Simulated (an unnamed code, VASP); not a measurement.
## One calculation of Eu3Si, two programs

Contents of INCAR:

```
ALGO = Normal
EDIFF = 1E-7
ENCUT = 520
GGA = PE
ISIF = 2
ISMEAR = 0
ISPIN = 2
IVDW = 12
LASPH = True
LCHARG = False
LMAXMIX = 6
LORBIT = 11
LREAL = False
LWAVE = False
MAGMOM = 7 7 7 0
NBANDS = 40
NELM = 150
PREC = Accurate
SIGMA = 0.05
```

The input KPOINTS:

```
k-points
0
Gamma
  8 8 8
```

POSCAR

```
Eu3Si
1.0
    4.8379082843      0.0000000000      0.0000000000
    0.0000000000      4.8379082843      0.0000000000
    0.0000000000      0.0000000000      4.8379082843
Eu Si
3 1
Direct
    0.0000000000      0.5000000000      0.5000000000
    0.5000000000      0.5000000000      0.0000000000
    0.5000000000      0.0000000000      0.5000000000
    0.0000000000      0.0000000000      0.0000000000
```

Input for the unnamed code:

```yaml
crystal:
  lattice:
    - [4.8379082843, 0.0, 0.0]
    - [0.0, 4.8379082843, 0.0]
    - [0.0, 0.0, 4.8379082843]
  atoms:
    - { symbol: Eu, position: [0.0, 0.5, 0.5], spin: 7.0 }
    - { symbol: Eu, position: [0.5, 0.5, 0.0], spin: 7.0 }
    - { symbol: Eu, position: [0.5, 0.0, 0.5], spin: 7.0 }
    - { symbol: Si, position: [0.0, 0.0, 0.0] }
basis:
  ecutwfc: 420
  ecutrho_ratio: 4
kpoints:
  mp_grid: { grid: [8, 8, 8] }
hamiltonian:
  xc: pbe
  dispersion: d3bj
scf:
  occupations: { method: gaussian, width: 0.05 }
  mixing: { preconditioner: ldos }
output:
  forces: true
  stress: true
magnetization:
  spin_polarized: true
```

Alike in both runs: task single point; functional PBE; dispersion D3(BJ); k mesh 8 × 8 × 8; occupations gaussian, width 0.05 eV; collinear spin.

```csv
,VASP,unnamed code
version,VASP 6.6.1,unnamed code
potentials or method,"VASP PAW PBE potentials, release 64 (Eu, Si), cutoff 520 eV","scalar-relativistic, plane waves, PAW"
valence electrons in the cell,55,55
```

VASP gave:

```
pressure (GPa)                                                : -2.3
net moment per atom (μB)                                      : 5.42
size of the moment on the site where the two differ most (μB) : 6.68
```

Problem. Estimate the unnamed code's values.

Solution. Pressure (GPa): -2.1; net moment per atom (μB): 5.42; size of the moment on the site where the two differ most (μB): 6.99.

Site moments also hang on the region over which each program counts them.

Neither program's run includes spin-orbit coupling. Noted on VASP's run: too few bands were computed for a metal, which may touch its energy and stress.

Time and hardware:

- unnamed code: 18 s of wall time on 2 threads of an Arm Neoverse V2, started by `dft run input.yaml --threads 2 --pin off --max-ram 2662MiB --backend cpu --events-out ev --progress --plain --runs-dir out`.

Each time is that of a single run on a shared host, so it is rough. A run may also have computed things that aren't shown. The unnamed code was a development build. These times show the scale of the cost.

A closer look at the VASP input:

There is a warning in the output of the VASP run above:

```
Your highest band is occupied at some k-points! Unless you are
performing a calculation for an insulator or semiconductor, without
unoccupied bands, you have included TOO FEW BANDS!! Please increase
the parameter NBANDS in file INCAR to ensure that the highest band
is unoccupied at all k-points. It is always recommended to include
a few unoccupied bands to accelerate the convergence of
molecular-dynamics runs (even for insulators or semiconductors),
since the presence of unoccupied bands improves wavefunction
prediction and helps to suppress 'band-crossings'.
```

With 40 bands the highest one wasn't always empty. A run without an empty band can't tell whether further states should be occupied, and if they should, its results are off.

So the calculation was run again with this line in the INCAR, and nothing else changed:

```
NBANDS = 56
```

The warning no longer appears.

|  | first run | second run |
| --- | --- | --- |
| pressure (GPa) | -2.34 | -2.34 |
| size of the cell's net moment (μB) | 21.66 | 21.66 |

Here the values hardly move, which could only be known by checking.

Both runs used VASP 6.6.1, the later one in a build with local bug fixes.
